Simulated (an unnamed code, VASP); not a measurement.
# WS2 in two plane-wave programs, part 3 of 3

Aim: how closely do two programs agree when they are given the same cell, functional and k mesh? The cell is taken from a series of runs on this material, whose earlier steps may have relaxed, scaled, displaced or heated it; both programs get it as it stands.

VASP 6.6.1 and the unnamed code.

So far: Set-up; the unnamed code: zone-centre phonons, PBEsol; VASP: zone-centre phonons, PBEsol.

## 3. VASP: zone-centre phonons, PBEsol (continued)

Level of this step: PBEsol, no spin polarisation; plane waves and PAW (W, S) (VASP).

Numbers of over 12 decimals in the logs are rounded to 6 here.

Parts of OUTCAR (step 3):

```text
ion  position               nearest neighbor table
   1  0.000  0.000  0.339-   3 2.41   2 2.41   3 2.41   2 2.41   3 2.42   2 2.42
   2  0.329  0.659  0.394-   1 2.41   1 2.41   1 2.42
   3  0.671  0.341  0.284-   1 2.41   1 2.41   1 2.42

  LATTYP: Found a base centered orthorhombic cell.
 ALAT       =     3.0500110794
 B/A-ratio  =     1.7856193893
 C/A-ratio  =     9.6734074834

 Subroutine GETGRP returns: Found  4 space group operations
 (whereof  2 operations were pure point group operations)

The static configuration has the point symmetry C_1h.
 The point group associated with its full space group is C_2h.

 Found     64 irreducible k-points:

   k-points           NKPTS =     64   k-points in BZ     NKDIM =     64   number of bands    NBANDS=     15

   dimension x,y,z NGX =    24 NGY =   28 NGZ =  240
   dimension x,y,z NGXF=    48 NGYF=   56 NGZF=  480

   ENCUT  =  600.0 eV  44.10 Ry    6.64 a.u.   6.09  6.23 58.93*2*pi/ulx,y,z

   NELECT =      18.0000    total number of electrons

 k-points in reciprocal lattice and weights: Automatic mesh
   0.00000000  0.00000000  0.00000000       0.004
   0.06666667  0.00000000  0.00000000       0.018
   0.13333333  0.00000000  0.00000000       0.018
   0.20000000  0.00000000  0.00000000       0.018
   0.26666667  0.00000000  0.00000000       0.018
   0.33333333  0.00000000  0.00000000       0.018
   0.40000000  0.00000000  0.00000000       0.018
   0.46666667  0.00000000  0.00000000       0.018
   0.00000000  0.06666667  0.00000000       0.009
[...]
0.00000000  0.46666667  0.00000000       0.009
   0.06666667  0.46666667  0.00000000       0.009

 dipolmoment           0.000000      0.000000      0.000000 electrons x Angstroem

 average (electrostatic) potential at core
       1 -48.5760       2 -94.7176       3 -94.7176

  Total        1.6223124     -0.4071920     -0.0610597      0.0000000      0.0065495      0.0000000
  in kB       10.6072412     -2.6623627     -0.3992295      0.0000000      0.0428229      0.0000000
  external PRESSURE =       2.5152164 kB  Pullay stress =       0.0000000 kB

  energy-cutoff  :      600.00
  volume of cell :      245.04
      direct lattice vectors                 reciprocal lattice vectors
     3.050011079  0.000000000  0.000000000     0.327867661  0.183615648  0.000000000
    -1.525005540  2.723079461  0.000000000     0.000000000  0.367231296  0.000000000
     0.000000000  0.000000000 29.504000000     0.000000000  0.000000000  0.033893709

 POSITION                                       TOTAL-FORCE (eV/Angst)
 -----------------------------------------------------------------------------------
      0.00000      0.00000     10.00000        -0.000000      0.000000      0.000000
     -0.00000      1.79414     11.61881         0.000000      0.002019     -0.016340
      1.52501      0.92894      8.38119         0.000000     -0.002019      0.016340
 -----------------------------------------------------------------------------------
    total drift:                               -0.000000     -0.000001      0.000018

 Eigenvectors and eigenvalues of the dynamical matrix
 ----------------------------------------------------

   1 f  =   12.728253 THz    79.973970 2PiTHz  424.568807 cm-1    52.639799 meV
             X         Y         Z           dx          dy          dz
      0.000000  0.000000 10.000000     0.000000    0.012844   -0.432921
     -0.000000  1.794140 11.618810     0.000000   -0.015471    0.637156
      1.525006  0.928939  8.381190    -0.000000   -0.015471    0.637156

   2 f  =   11.436235 THz    71.855981 2PiTHz  381.471724 cm-1    47.296445 meV
             X         Y         Z           dx          dy          dz
      0.000000  0.000000 10.000000     0.000000    0.000000    0.000000
     -0.000000  1.794140 11.618810     0.000000   -0.021253    0.706787
      1.525006  0.928939  8.381190    -0.000000    0.021253   -0.706787

   3 f  =    8.344104 THz    52.427549 2PiTHz  278.329336 cm-1    34.508424 meV
             X         Y         Z           dx          dy          dz
      0.000000  0.000000 10.000000    -0.000000   -0.000000   -0.000000
     -0.000000  1.794140 11.618810    -0.707107   -0.000000    0.000000
      1.525006  0.928939  8.381190     0.707107    0.000000   -0.000000

   4 f  =    8.279208 THz    52.019797 2PiTHz  276.164648 cm-1    34.240037 meV
             X         Y         Z           dx          dy          dz
      0.000000  0.000000 10.000000     0.000000   -0.000000   -0.000000
     -0.000000  1.794140 11.618810    -0.000000    0.706787    0.021253
      1.525006  0.928939  8.381190     0.000000   -0.706787   -0.021253

   5 f  =    7.514754 THz    47.216594 2PiTHz  250.665225 cm-1    31.078513 meV
             X         Y         Z           dx          dy          dz
      0.000000  0.000000 10.000000    -0.508633    0.000000   -0.000000
     -0.000000  1.794140 11.618810     0.608807    0.000000    0.000000
      1.525006  0.928939  8.381190     0.608807    0.000000   -0.000000

   6 f  =    7.063060 THz    44.378516 2PiTHz  235.598327 cm-1    29.210457 meV
             X         Y         Z           dx          dy          dz
      0.000000  0.000000 10.000000    -0.000000   -0.507961   -0.004603
     -0.000000  1.794140 11.618810     0.000000    0.608803    0.018339
      1.525006  0.928939  8.381190     0.000000    0.608803    0.018339

   7 f/i=    0.000790 THz     0.004966 2PiTHz    0.026366 cm-1     0.003269 meV
             X         Y         Z           dx          dy          dz
      0.000000  0.000000 10.000000     0.860983    0.000000    0.000000
     -0.000000  1.794140 11.618810     0.359658    0.000000    0.000000
      1.525006  0.928939  8.381190     0.359658    0.000000    0.000000

   8 f/i=    0.003366 THz     0.021148 2PiTHz    0.112270 cm-1     0.013920 meV
             X         Y         Z           dx          dy          dz
      0.000000  0.000000 10.000000     0.000000   -0.861279   -0.000515
     -0.000000  1.794140 11.618810     0.000000   -0.359304   -0.000219
      1.525006  0.928939  8.381190     0.000000   -0.359304   -0.000219

   9 f/i=    1.093930 THz     6.873363 2PiTHz   36.489568 cm-1     4.524128 meV
             X         Y         Z           dx          dy          dz
      0.000000  0.000000 10.000000    -0.000000   -0.003082   -0.901420
     -0.000000  1.794140 11.618810    -0.000000    0.004527   -0.306098
      1.525006  0.928939  8.381190    -0.000000    0.004527   -0.306098

 ELASTIC MODULI CONTR FROM IONIC RELAXATION (kBar)
 Direction    XX          YY          ZZ          XY          YZ          ZX
 --------------------------------------------------------------------------------
 XX        -222.6829   -117.8395   -313.1040      0.0000    132.4316     -0.0000
 YY        -117.8395   -229.0345   -318.0383     -0.0000   -124.8511      0.0000
 ZZ        -313.1040   -318.0383   -579.4957     -0.0000      8.0296      0.0000
 XY           0.0000     -0.0000     -0.0000    -54.4864     -0.0000    123.3833
 YZ         132.4316   -124.8511      8.0296     -0.0000   -306.7346      0.0000
 ZX          -0.0000      0.0000      0.0000    123.3833      0.0000   -279.3988
 --------------------------------------------------------------------------------

 vacuum level on the upper side and lower side of the slab         2.480         2.480
```

This run has no spin polarisation, so a moment on W, if there is one, isn't seen. Energies printed during the response cycles are not total energies of the cell. The PAW data sets were made with PBE, which is usual practice but a small mismatch for other functionals. The data set W keeps the semicore shell frozen, which is cheaper and a little less accurate.

## 4. Side by side

Known differences besides the potentials themselves: the unnamed code cuts the interaction across the vacuum, VASP repeats the sheet with a dipole correction (LDIPOL); the data sets hold 26 valence electrons in the unnamed code (on its PAW soft_1 files) and 18 in VASP; the cutoff is 420 eV in the unnamed code and 600 eV in VASP; the unnamed code makes its cores anew for this functional, VASP keeps those of its PBE data sets. Total energies have different zeros and are not compared.

The two programs side by side:

```
                              quantity  unnamed  VASP  difference
frequency 9 of the sorted lists (cm⁻¹)   386.0  424.6       -38.6
```

That frequency is where the two lists differ most. Here are all the zone-centre modes by rising frequency (cm⁻¹; imaginary ones negative). Three are rigid translations and should lie at zero:

```
program                                                       modes
 unnamed    0.0, 0.0, 0.0, 229.5, 247.4, 274.1, 275.9, 375.4, 386.0
   VASP  -36.5, -0.1, 0.0, 235.6, 250.7, 276.2, 278.3, 381.5, 424.6
```

Not compared: the zone-centre modes one by one (VASP has an acoustic mode far from zero). Where the cell holds vacuum, a pressure given here is an average over it and none of the material.

## 5. What came out

```
difference in frequency 9 of the sorted lists (zone-centre phonons, PBEsol) : -39 cm⁻¹
```

What this shows: The difference in frequency 9 of the sorted lists is -39 cm⁻¹ (zone-centre phonons, PBEsol). The data sets hold unlike numbers of valence electrons (26 in the unnamed code and 18 in VASP), so part of the differences may come from the potentials. What causes the difference of the zone-centre phonons, PBEsol pair stays open here. Such differences can come from data sets, numerical settings and the points named under the comparisons, not from the functional's error against experiment.

## Rerun: the dipole correction in a response run

The input of VASP's phonon run of WS2 at PBEsol combines linear response (IBRION = 8) with the dipole correction (LDIPOL). VASP doesn't warn of that, but in this version the combination can spoil the modes that move atoms along the normal. The modes show it: a free slab can be moved in any direction at no cost, so three of them must be zero, yet only two lie within 10 cm⁻¹ of zero.

The rerun leaves the dipole correction out. Changes to INCAR:

```diff
-LDIPOL = .TRUE.
-IDIPOL = 3
-DIPOL = 0.5 0.5 0.339
-LVHAR = .TRUE.
-KPAR = 2
+KPAR = 8
```

KPAR shares the k points among the ranks. The runs side by side:

| run | LDIPOL |
| --- | --- |
| first run | on |
| rerun | off |
| finite displacements | on |

The modes in cm⁻¹, with imaginary ones negative and each column sorted, so that a row need not be the same vibration throughout:

| no. | first run | rerun | finite displacements | unnamed code, unchanged |
| --- | --- | --- | --- | --- |
| 1 | -36.5 | -0.2 | -0.1 | 0.0 |
| 2 | -0.1 | 0.0 | -0.1 | 0.0 |
| 3 | 0.0 | 0.0 | 0.0 | 0.0 |
| 4 | 235.6 | 235.5 | 233.2 | 229.5 |
| 5 | 250.7 | 250.7 | 250.1 | 247.4 |
| 6 | 276.2 | 276.2 | 276.3 | 274.1 |
| 7 | 278.3 | 278.3 | 278.2 | 275.9 |
| 8 | 381.5 | 381.0 | 381.0 | 375.4 |
| 9 | 424.6 | 387.5 | 387.4 | 386.0 |

Finite displacements (IBRION = 6) are an independent check, and do work with the dipole correction. Row by row, the rerun and that check differ by at most 2.4 cm⁻¹. The first run was on 2 MPI ranks of Intel Xeon Platinum 8375C at 2.90GHz (Ice Lake), shared host. The new runs used another build of VASP 6.6.1, on 8 MPI ranks of AMD EPYC (Zen 3) in a virtual machine, shared host.

Row by row, the first run and the rerun differ most at no. 1 (-36.5 against -0.2 cm⁻¹) and no. 9 (424.6 against 387.5 cm⁻¹). Row by row, the rerun and the unnamed code differ most at no. 4 (235.5 against 229.5 cm⁻¹). The new values replace the first ones. The other numbers above are still those of the first settings.

[Lines on the potential files, build, host, timing and source positions are cut from VASP's logs without a mark.]

[Logs are printed without paths, hosts, clocks, repeated set-up lines and the standing remarks that a program may print on its own settings, such as how far it seeks lower states.]

[Hosts, paths, dates, database ids (printed as entryN), source tags and the programs' standing remarks are cut or masked in the printed files.]

[VASP runs that did not converge can be left out without a line of their own.]
